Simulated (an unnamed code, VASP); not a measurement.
# Cross-check of PbSe (Clausthalite) between VASP and the unnamed code

Aim: how closely do two programs agree when they are given the same cell, functional and k mesh?

Program: the unnamed code. Level of theory: plane waves, with VASP 6.6.1 beside it; G0W0 gap at PBE. Results are calculated unless marked as measured.

### 1. The structure

It takes space group Fm-3m (No. 225, cubic). The conventional cell has a = 6.121 Å, b = 6.121 Å, c = 6.121 Å, α = 90.00°, β = 90.00°, γ = 90.00°. Nearest to Pb lie 6 Se at 3.06 Å. Nearest to Se lie 6 Pb at 3.06 Å. Farther neighbours and most contacts between anions are not listed.

As a file:

```xyz
2
Lattice="0.0000 3.0606 3.0606 3.0606 0.0000 3.0606 3.0606 3.0606 0.0000" Properties=species:S:1:pos:R:3 pbc="T T T"
Pb    0.0000    0.0000    0.0000
Se    3.0606    3.0606    3.0606
```

### 2. VASP: G0W0 gap, PBE

Quasiparticle shifts depend on high empty states and on the cores, so they are the hardest test of two PAW sets.

Lines of VASP's logs that name or quote its potential files are left out.

The run reads the wave functions of an earlier VASP run, which isn't shown here.

INCAR

```
SYSTEM = PbSe
PREC = Accurate
ENCUT = 300
ISMEAR = 0
SIGMA = 0.01
LREAL = .FALSE.
GGA = PE
NBANDS = 176
ALGO = EVGW0
NELMGW = 1
ENCUTGW = 120
NOMEGA = 48
PRECFOCK = Fast
NBANDSGW = 24
LWAVE = .FALSE.
LCHARG = .FALSE.
```

POSCAR

```
PbSe
1.0
    0.0000000000      3.0606500000      3.0606500000
    3.0606500000      0.0000000000      3.0606500000
    3.0606500000      3.0606500000      0.0000000000
Pb Se
1 1
Direct
    0.0000000000      0.0000000000      0.0000000000
    0.5000000000      0.5000000000      0.5000000000
```

KPOINTS

```
Automatic mesh
0
Gamma
4 4 4
0 0 0
```

The projector-augmented-wave data sets are Pb_d_GW and Se_GW (PBE family, release 64).

Command:

```bash
mpirun -np 8 vasp_std
```

Numbers of over 12 decimals in the logs are rounded to 6 here.

The program printed:

```text
[banner, memory and clock lines left out]
running    8 mpi-ranks, on    1 nodes
 distrk:  each k-point on    8 cores,    1 groups
 distr:  one band on    1 cores,    8 groups

 POSCAR found type information on POSCAR PbSe
 POSCAR found :  2 types and       2 ions
|                                                                             |
|           W    W    AA    RRRRR   N    N  II  N    N   GGGG   !!!           |
|           W    W   A  A   R    R  NN   N  II  NN   N  G    G  !!!           |
|           W    W  A    A  R    R  N N  N  II  N N  N  G       !!!           |
|           W WW W  AAAAAA  RRRRR   N  N N  II  N  N N  G  GGG   !            |
|           WW  WW  A    A  R   R   N   NN  II  N   NN  G    G                |
|           W    W  A    A  R    R  N    N  II  N    N   GGGG   !!!           |
|                                                                             |
|     For optimal performance we recommend to set                             |
|       NCORE = 2 up to number-of-cores-per-socket                            |
|     NCORE specifies how many cores store one orbital (NPAR=cpu/NCORE).      |
|     This setting can greatly improve the performance of VASP for DFT.       |
|     The default, NCORE=1 might be grossly inefficient on modern             |
|     multi-core architectures or massively parallel machines. Do your [...]  |
|     Unfortunately you need to use the default for GW and RPA                |
|     calculations (for HF NCORE is supported but not extensively tested      |
|     yet).                                                                   |
|                                                                             |

|                                                                             |
|           W    W    AA    RRRRR   N    N  II  N    N   GGGG   !!!           |
|           W    W   A  A   R    R  NN   N  II  NN   N  G    G  !!!           |
|           W    W  A    A  R    R  N N  N  II  N N  N  G       !!!           |
|           W WW W  AAAAAA  RRRRR   N  N N  II  N  N N  G  GGG   !            |
|           WW  WW  A    A  R   R   N   NN  II  N   NN  G    G                |
|           W    W  A    A  R    R  N    N  II  N    N   GGGG   !!!           |
|                                                                             |
|     The default for ENCUTGWSOFT is different in this version of VASP.       |
|     please manually set ENCUTGWSOFT =120 in the INCAR file.                 |
|                                                                             |

 LDA part: xc-table for (Slater+PW92), standard interpolation
 found WAVECAR, reading the header
 POSCAR, INCAR and KPOINTS ok, starting setup
 FFT: planning ... GRIDC
 FFT: planning ... GRID_SOFT
 FFT: planning ... GRID
 reading WAVECAR
 the WAVECAR file was read successfully
 initial charge from wavefunction

 The Fermi energy was updated, please check that it is located mid-gap
 values below the HOMO (VB) or above the LUMO (CB) will cause erroneous energies
 E-fermi :   3.3417

 calculate exact exchange contribution
 the WAVEDER file was read successfully
|                                                                             |
|           W    W    AA    RRRRR   N    N  II  N    N   GGGG   !!!           |
|           W    W   A  A   R    R  NN   N  II  NN   N  G    G  !!!           |
|           W    W  A    A  R    R  N N  N  II  N N  N  G       !!!           |
|           W WW W  AAAAAA  RRRRR   N  N N  II  N  N N  G  GGG   !            |
|           WW  WW  A    A  R   R   N   NN  II  N   NN  G    G                |
|           W    W  A    A  R    R  N    N  II  N    N   GGGG   !!!           |
|                                                                             |
|     Automatic setting of frequency mesh for GW failed. Frequency mesh       |
|     properly not suitable for determining QP energies. Consider             |
|     increasing number of kpoints.                                           |
|                                                                             |

energies w=
    0.000    0.000    1.986    0.000    3.965    0.000    5.929    0.000
    7.873    0.000    9.791    0.000   11.679    0.000   13.536    0.000
   15.360    0.000   17.151    0.000   18.911    0.000   20.642    0.000
   22.348    0.000   24.032    0.000   25.700    0.000   27.355    0.000
   29.003    0.000   30.650    0.000   32.302    0.000   33.967    0.000
   35.651    0.000   37.362    0.000   39.108    0.000   40.900    0.000
   42.747    0.000   44.662    0.000   46.657    0.000   48.749    0.000
   50.955    0.000   53.296    0.000   55.798    0.000   58.488    0.000
   61.405    0.000   64.592    0.000   68.103    0.000   72.007    0.000
   76.392    0.000   81.369    0.000   87.089    0.000   93.749    0.000
  101.624    0.000  111.099    0.000  122.734    0.000  137.377    0.000
  156.373    0.000  181.988    0.000  218.363    0.000  273.959    0.000
 responsefunction array rank=     176
 LDA part: xc-table for (Slater+PW92), standard interpolation

 allocating   6 responsefunctions rank=   176
 shmem allocating  48 responsefunctions rank=   176
 response function shared by NCSHMEM nodes    1
 Doing            6  frequencies on each core in blocks of           48
NQ=   1    0.0000    0.0000    0.0000,
|.........|.........|.........|.........|.........|.........|.........|.........
 performed        299000 updates of chi_q(r,r)
 total number of BLAS operations         68.52 Gflops
NQ=   2    0.2500    0.0000    0.0000,
|.........|.........|.........|.........|.........|.........|.........|.........
 performed        903000 updates of chi_q(r,r)
 total number of BLAS operations        204.91 Gflops
NQ=   3    0.5000    0.0000    0.0000,
|.........|.........|.........|.........|.........|.........|.........|.........
 performed       1354000 updates of chi_q(r,r)
 total number of BLAS operations        306.96 Gflops
NQ=   4    0.2500    0.2500    0.0000,
|.........|.........|.........|.........|.........|.........|.........|.........
 performed       1898000 updates of chi_q(r,r)
 total number of BLAS operations        425.64 Gflops
NQ=   5    0.5000    0.2500    0.0000,
|.........|.........|.........|.........|.........|.........|.........|.........
 performed       2637000 updates of chi_q(r,r)
 total number of BLAS operations        604.68 Gflops
NQ=   6   -0.2500    0.2500    0.0000,
|.........|.........|.........|.........|.........|.........|.........|.........
 performed       3291000 updates of chi_q(r,r)
 total number of BLAS operations        756.05 Gflops
NQ=   7    0.5000    0.5000    0.0000,
|.........|.........|.........|.........|.........|.........|.........|.........
 performed       3709000 updates of chi_q(r,r)
 total number of BLAS operations        857.34 Gflops
NQ=   8   -0.2500    0.5000    0.2500,
|.........|.........|.........|.........|.........|.........|.........|.........
 performed       4262000 updates of chi_q(r,r)
 total number of BLAS operations        994.46 Gflops
 resolving degeneracies of screened two electron integrals

 calculate QP shifts <psi_nk| G(iteration)W_0 |psi_nk>: iteration 1
 entering main loop
```

From OUTCAR (step 2):

```text
ion  position               nearest neighbor table
   1  0.000  0.000  0.000-
   2  0.500  0.500  0.500-

  LATTYP: Found a face centered cubic cell.
 ALAT       =     6.1213000000

 Subroutine GETGRP returns: Found 48 space group operations
 (whereof 48 operations were pure point group operations)

The static configuration has the point symmetry O_h .

 Found      8 irreducible k-points:

   k-points           NKPTS =      8   k-points in BZ     NKDIM =     64   number of bands    NBANDS=    176

   dimension x,y,z NGX =    24 NGY =   24 NGZ =   24
   dimension x,y,z NGXF=    48 NGYF=   48 NGZF=   48

   ENCUT  =  300.0 eV  22.05 Ry    4.70 a.u.   6.11  6.11  6.11*2*pi/ulx,y,z

   NELECT =      22.0000    total number of electrons

  energy-cutoff  :      300.00
  volume of cell :       57.34
      direct lattice vectors                 reciprocal lattice vectors
     0.000000000  3.060650000  3.060650000    -0.163363991  0.163363991  0.163363991
     3.060650000  0.000000000  3.060650000     0.163363991 -0.163363991  0.163363991
     3.060650000  3.060650000  0.000000000     0.163363991  0.163363991 -0.163363991

 k-points in reciprocal lattice and weights: Automatic mesh
   0.00000000  0.00000000  0.00000000       0.016
   0.25000000  0.00000000  0.00000000       0.125
   0.50000000  0.00000000  0.00000000       0.062
   0.25000000  0.25000000  0.00000000       0.094
   0.50000000  0.25000000  0.00000000       0.375
  -0.25000000  0.25000000  0.00000000       0.188
   0.50000000  0.50000000  0.00000000       0.047
  -0.25000000  0.50000000  0.25000000       0.094

 E-fermi :   3.3417

 QP shifts <psi_nk| G(iteration)W_0 |psi_nk>: iteration 1
 for sc-GW calculations column KS-energies equals QP-energies in previous step
 and V_xc(KS)=  KS-energies - (<T + V_ion + V_H > + <T+V_H+V_ion>^1  + <V_x>^1)
 k-point   1 :       0.0000    0.0000    0.0000
  band No.  KS-energies  QP-energies   sigma(KS)   V_xc(KS)     V^pw_x(r,r')   Z            occupation Imag(sigma)
    ...
      8      -3.1138      -4.6720     -14.2314     -12.3191     -15.9009       0.8148       2.0000       0.8259
      9       1.3196       0.3978     -12.6855     -11.5381     -14.2690       0.8034       2.0000       0.6516
     10       1.3196       0.3978     -12.6855     -11.5381     -14.2690       0.8034       2.0000       0.6516
     11       1.3196       0.3978     -12.6855     -11.5381     -14.2690       0.8034       2.0000       0.6516
     12       7.9070       8.0598      -9.9590     -10.1426      -5.9585       0.8324       0.0000      -0.8465
     13       7.9070       8.0598      -9.9590     -10.1426      -5.9585       0.8324       0.0000      -0.8465
     14       7.9070       8.0598      -9.9590     -10.1426      -5.9585       0.8324       0.0000      -0.8465
     15       9.7236       9.7968      -8.0533      -8.1411      -4.0378       0.8344       0.0000      -0.7579
    ...

 k-point   2 :       0.2500    0.0000    0.0000
  band No.  KS-energies  QP-energies   sigma(KS)   V_xc(KS)     V^pw_x(r,r')   Z            occupation Imag(sigma)
    ...
      8      -4.3775      -6.1591     -13.8554     -11.6779     -16.2216       0.8182       2.0000       1.0916
      9       1.4822       0.5366     -12.6949     -11.5175     -14.1882       0.8031       2.0000       0.6138
     10       1.4822       0.5366     -12.6949     -11.5175     -14.1882       0.8031       2.0000       0.6138
     11       2.1505       1.2713     -12.5429     -11.4577     -13.2885       0.8101       2.0000       0.4431
     12       5.3561       5.3417      -9.6677      -9.6504      -6.4531       0.8286       0.0000      -0.5355
     13       6.1114       6.0873      -9.7427      -9.7137      -6.3521       0.8294       0.0000      -0.6126
     14       6.1114       6.0873      -9.7427      -9.7137      -6.3521       0.8294       0.0000      -0.6126
     15       9.7290       9.8652      -7.6074      -7.7700      -3.4821       0.8377       0.0000      -0.8088
    ...

 k-point   3 :       0.5000    0.0000    0.0000
  band No.  KS-energies  QP-energies   sigma(KS)   V_xc(KS)     V^pw_x(r,r')   Z            occupation Imag(sigma)
    ...
      8      -5.6103      -7.7305     -13.4954     -10.9328     -16.2520       0.8273       2.0000       1.3050
      9       1.7319       0.7527     -12.8227     -11.6031     -14.2896       0.8029       2.0000       0.5919
     10       1.7319       0.7527     -12.8227     -11.6031     -14.2896       0.8029       2.0000       0.5919
     11       3.1984       2.2439     -13.0729     -11.9001     -13.5122       0.8139       2.0000       0.3782
     12       3.4850       3.4593      -8.9906      -8.9596      -6.0537       0.8310       0.0000      -0.4588
     13       4.8956       4.7966      -9.5689      -9.4497      -6.4651       0.8305       0.0000      -0.5182
     14       4.8956       4.7966      -9.5689      -9.4497      -6.4651       0.8305       0.0000      -0.5182
     15      11.7484      12.0465      -7.8131      -8.1677      -3.2931       0.8409       0.0000      -1.0326
    ...

 k-point   4 :       0.2500    0.2500    0.0000
  band No.  KS-energies  QP-energies   sigma(KS)   V_xc(KS)     V^pw_x(r,r')   Z            occupation Imag(sigma)
    ...
      8      -4.1822      -5.9615     -13.9633     -11.7823     -16.1743       0.8158       2.0000       1.0264
      9       0.5943      -0.4531     -12.3266     -11.0282     -14.0572       0.8067       2.0000       0.7166
     10       0.5943      -0.4531     -12.3266     -11.0282     -14.0572       0.8067       2.0000       0.7166
     11       1.5655       0.5244     -12.1968     -10.9147     -13.1971       0.8120       2.0000       0.5049
     12       5.5971       5.6788     -10.4127     -10.5118      -7.2942       0.8252       0.0000      -0.5346
     13       7.7492       7.7040      -7.5177      -7.4636      -3.7840       0.8356       0.0000      -0.6621
     14       7.9541       8.2164     -10.0182     -10.3346      -6.0733       0.8289       0.0000      -0.8210
     15       7.9541       8.2164     -10.0182     -10.3346      -6.0733       0.8289       0.0000      -0.8210
    ...

[... 4 further parts left out ...]
```

### A fault in the set-up: too few frequencies

The log of VASP's run of step 2 holds a warning that should have been acted on:

```text
 -----------------------------------------------------------------------------
|                                                                             |
|           W    W    AA    RRRRR   N    N  II  N    N   GGGG   !!!           |
|           W    W   A  A   R    R  NN   N  II  NN   N  G    G  !!!           |
|           W    W  A    A  R    R  N N  N  II  N N  N  G       !!!           |
|           W WW W  AAAAAA  RRRRR   N  N N  II  N  N N  G  GGG   !            |
|           WW  WW  A    A  R   R   N   NN  II  N   NN  G    G                |
|           W    W  A    A  R    R  N    N  II  N    N   GGGG   !!!           |
|                                                                             |
|     Automatic setting of frequency mesh for GW failed. Frequency mesh       |
|     properly not suitable for determining QP energies. Consider             |
|     increasing number of kpoints.                                           |
|                                                                             |
 -----------------------------------------------------------------------------
```

The input set NOMEGA = 48 and nothing else about the grid, which reaches 274 eV with a spacing of 1.89 eV near 10 eV. Its first step, 1.99 eV, is too large beside a starting gap of 0.29 eV. The warning suggests more k points, but the grid itself can be refined on the same mesh. A coarse grid also brings a wide broadening, because the default CSHIFT goes as OMEGAMAX/NOMEGA, and that shifts the quasiparticle levels.

The cure is more frequencies, with the end of the grid's dense part (OMEGAMAX) set by hand. CSHIFT is fixed as well, or the broadening would change with every grid. After a fresh ground state and empty bands, the GW step runs with these changes:

```diff
-NOMEGA = 48
+NOMEGA = 384
+MAXMEM = 1400
+OMEGAMAX = 30
+CSHIFT = 0.2
```

MAXMEM only caps each rank's memory. Started by `mpirun -np 8 vasp_std`, it gives these band edges in OUTCAR:

```text
 k-point   3 :       0.5000    0.0000    0.0000
  band No.  KS-energies  QP-energies   sigma(KS)   V_xc(KS)     V^pw_x(r,r')   Z            occupation Imag(sigma)
    ...
     11       3.1984       2.5573     -12.7676     -11.9001     -13.5122       0.7391       2.0000       0.0370
     12       3.4850       3.1182      -9.4418      -8.9596      -6.0537       0.7607       0.0000      -0.0490
```

All runs of the test:

| run | NOMEGA | OMEGAMAX (eV) | CSHIFT (eV) | spacing near 10 eV (eV) | grid warning | gap (eV) |
| --- | --- | --- | --- | --- | --- | --- |
| first run | 48 | default | default | 1.89 | yes | 1.215 |
| the same again | 48 | default | default | 1.89 | yes | 1.215 |
| test | 192 | 30 | 0.4 | 0.12 | yes | 0.602 |
| test | 192 | 30 | 0.2 | 0.12 | yes | 0.564 |
| rerun | 384 | 30 | 0.2 | 0.11 | no | 0.561 |
| test | 384 | 30 | 0.1 | 0.11 | no | 0.548 |

Doubling the grid from 192 to 384 points moves the gap by 3 meV, and the warning is gone. By the logs the larger grid is hardly any finer near 10 eV, so it doesn't test the spacing there. Halving the broadening from 0.4 to 0.2 eV moves it by 38 meV, and halving it again by 13 meV. Apart from that spacing, the rerun is converged in the frequency integration to about 0.03 eV. The first run was on 8 MPI ranks of AMD EPYC 7R43 (Zen 3), shared host. The new runs used another build of VASP 6.6.1, on 8 MPI ranks of AMD EPYC (Zen 4) in a virtual machine, shared host.

The quasiparticle gap on this mesh is 0.56 eV, not 1.22 eV: the first grid put it 0.65 eV (117 %) too high. Anything else that rests on VASP's first quasiparticle levels still carries the first grid's error. Convergence in the bands, the response cutoff and the k mesh is a separate matter, which this test doesn't settle.

(Part 1 of 2 ends here.)

[Lines on the potential files, build, host, timing and source positions are cut from VASP's logs without a mark.]

[Logs are printed without paths, hosts, clocks, repeated set-up lines and the standing remarks that a program may print on its own settings, such as how far it seeks lower states.]

[Hosts, paths, dates, database ids (printed as entryN), source tags and the programs' standing remarks are cut or masked in the printed files.]
